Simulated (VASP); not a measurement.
## BaTiO3: dielectric tensor with r2SCAN

The system is BaTiO3.

```
CELL_PARAMETERS angstrom
3.99410 0.00000 0.00000
0.00000 3.99410 0.00000
0.00000 0.00000 3.99410
ATOMIC_POSITIONS crystal
Ba 0.50000 0.50000 0.50000
Ti 0.00000 0.00000 0.00000
O 0.50000 0.00000 0.00000
O 0.00000 0.50000 0.00000
O 0.00000 0.00000 0.50000
```

```
Program                : VASP 6.6.1
Task                   : dielectric tensor
Functional             : r2SCAN
Potentials or basis    : VASP PAW PBE potentials, release 64 (Ba_sv, Ti_sv, O)
Cutoff                 : 520 eV
k mesh                 : 6 × 6 × 6
Occupations            : gaussian, width 0.01 eV
Spin                   : no spin polarisation
Dipole correction      : no
Further INCAR settings : ALGO = Normal; EDIFF = 1e-08
```

```json
{"Band gap on the k mesh": "2.15 eV (least direct gap 2.30 eV)", "Electronic dielectric tensor (diagonal)": "5.99", "Born charges (mean of the diagonal)": "Ba +2.72; Ti +7.15; O -3.29 e"}
```

Levels at points of the mesh, in eV from the valence-band top:
```csv
k point,band 18,band 19,band 20,band 21,band 22,band 23
"(0.00, 0.00, 0.00)",-0.15,-0.15,-0.15,2.15,2.15,2.15
"(0.50, 0.00, 0.00)",-1.83,-0.75,-0.75,2.30,3.88,3.88
"(0.50, 0.50, 0.00)",-0.88,-0.88,-0.09,3.89,3.89,4.34
"(0.50, 0.50, 0.50)",0.00,0.00,0.00,4.58,4.58,4.58
```

Electronic dielectric tensor:
```
5.99 0.00 0.00
0.00 5.99 0.00
0.00 0.00 5.99
```

Born effective charge tensors (e):
atom 1, Ba
```
2.72 0.00 0.00
0.00 2.72 0.00
0.00 0.00 2.72
```
atom 2, Ti
```
7.15 0.00 0.00
0.00 7.15 0.00
0.00 0.00 7.15
```
atom 3, O
```
-5.68  0.00  0.00
 0.00 -2.10  0.00
 0.00  0.00 -2.10
```
atom 4, O
```
-2.10  0.00  0.00
 0.00 -5.68  0.00
 0.00  0.00 -2.10
```
atom 5, O
```
-2.10  0.00  0.00
 0.00 -2.10  0.00
 0.00  0.00 -5.68
```

Dipole moments of the cell (e·Å, modulo the quantum; the electronic one includes what the last applied field induces): ionic -31.953, -31.953, -31.953; electronic 0.000, 0.000, 0.018

Wall time 80 min on 1 thread of Intel(R) Xeon(R) Platinum 8259CL CPU @ 2.50GHz (Skylake/Cascade Lake) (shared host), peak memory 0.41 GiB.

Caveat: spin-orbit coupling is left out, which moves the levels of the heavy elements. r2SCAN opens gaps a little over a GGA but as a rule still falls short of measured ones.

A second look at the settings:

The output of the VASP run above holds a warning:

```
One or more components of EFIELD_PEAD are too large for comfort. In
all probability, you are too near to the onset of Zener tunneling.
Possible SOLUTIONS:
) Choose a smaller electric field.
) Use a less dense grid of k-points.
```

The finite field is too strong for this gap and k mesh. Near the onset of Zener tunnelling the polarised state is no longer stable, and the response needn't be linear. A weaker field also needs a tight EDIFF, as the signal shrinks with it.

So the calculation was run again with this line in the INCAR, all else as before:

```
EFIELD_PEAD = 0.002 0.002 0.002
```

The warning no longer appears.

|  | first run | second run |
| --- | --- | --- |
| electronic dielectric constant, mean of the diagonal | 5.99 | 5.88 |
| largest Born charge in size, mean of the diagonal (e) | 7.15 | 6.93 |

With the change the largest Born charge falls by 0.22 e and the dielectric constant falls by 0.11 (1.8 %). The weaker field's signal is nearer the noise of the electronic convergence, so the difference is a guide to the uncertainty rather than a correction.

Both runs used VASP 6.6.1, the later one in a build with local bug fixes that don't change this comparison. The second took 30 min on one core of an Intel Xeon Platinum 8259CL, on a shared host.

The run was started with:

```sh
cat potpaw_PBE.64/Ba_sv/POTCAR potpaw_PBE.64/Ti_sv/POTCAR potpaw_PBE.64/O/POTCAR > POTCAR
mpirun -np 1 vasp_std > vasp.out
```
